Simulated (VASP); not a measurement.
The system is PmO.

```
Pm O
1.0
     3.15591    0.00000    0.00000
    -1.57796    2.73310    0.00000
     0.00000    0.00000    3.08001
Pm O
1 1
Direct
  0.00000 0.00000 0.00000
  0.66667 0.33333 0.50000
```

The cell comes from a database or a generator and needn't be the stable form of this composition.

Program: VASP 6.6.1. Alike in all runs: task single point; potentials or basis VASP PAW PBE potentials, recommended; cell as given; k mesh 7 × 7 × 6; cutoff (eV) 520; smearing gaussian 0.05 eV.

**Question.** Order these runs on this cell by their pressure, lowest first.
A. level r2SCAN+U; spin collinear, random start; U Pm f U = 3 eV
B. level PBE; spin collinear, zero start
C. level r2SCAN+U; spin collinear, ferromagnetic start; U Pm f U = 3 eV; fixed moment (μB) 4
D. level r2SCAN+U; spin off; U Pm f U = 3 eV
E. level PBE; spin collinear, random start

**Answer.** B (18.8 GPa), D (27.7 GPa), E (30.5 GPa), C (32.7 GPa), A (37.6 GPa).

Caveats: so large a pressure means that the cell lies far from this level's equilibrium, or that cutoff or potentials fall short; the magnetic or orbital state may not be the lowest (some runs); the potentials were made for another functional, which shifts forces and pressure (some runs).

Wall-clock times with 2 atoms in the input: PBE single point (2 runs), 23 to 69 s each; r2SCAN+U single point (3 runs), 37 to 72 s each. They ran on one MPI rank of Intel Xeon 6975P-C (Granite Rapids). Launch command: `mpirun -np 1 vasp_std > vasp.out`. Each time covers all that its run computed. The hosts were shared, so the times are rough.

Follow-up:

The output of one of the VASP runs behind these results (PmO, PBE, 7×7×6 mesh) holds a warning:

```
Your highest band is occupied at some k-points! Unless you are
performing a calculation for an insulator or semiconductor, without
unoccupied bands, you have included TOO FEW BANDS!! Please increase
the parameter NBANDS in file INCAR to ensure that the highest band
is unoccupied at all k-points. It is always recommended to include
a few unoccupied bands to accelerate the convergence of
molecular-dynamics runs (even for insulators or semiconductors),
since the presence of unoccupied bands improves wavefunction
prediction and helps to suppress 'band-crossings'.
```

With 14 bands the highest one wasn't always empty. A run without an empty band can't tell whether further states should be occupied, and if they should, its results are off.

The run was repeated with this line in the INCAR, and nothing else changed:

```
NBANDS = 20
```

The warning no longer appears.

|  | first run | second run |
| --- | --- | --- |
| energy per atom, σ → 0 (eV) | -8.7282 | -8.7159 |
| pressure (GPa) | 30.54 | 30.10 |

With the change the energy per atom rises by 0.0123 eV and the pressure falls by 0.44 GPa. The second run ends at a higher free energy than the first, so it may have settled in another state. The other settings and the input cell are as before, and weren't tested.

Both runs used VASP 6.6.1, the later one in a build with local bug fixes that don't change this comparison. The second took 45 s on one core of an Intel Xeon Platinum 8259CL, on a shared host.
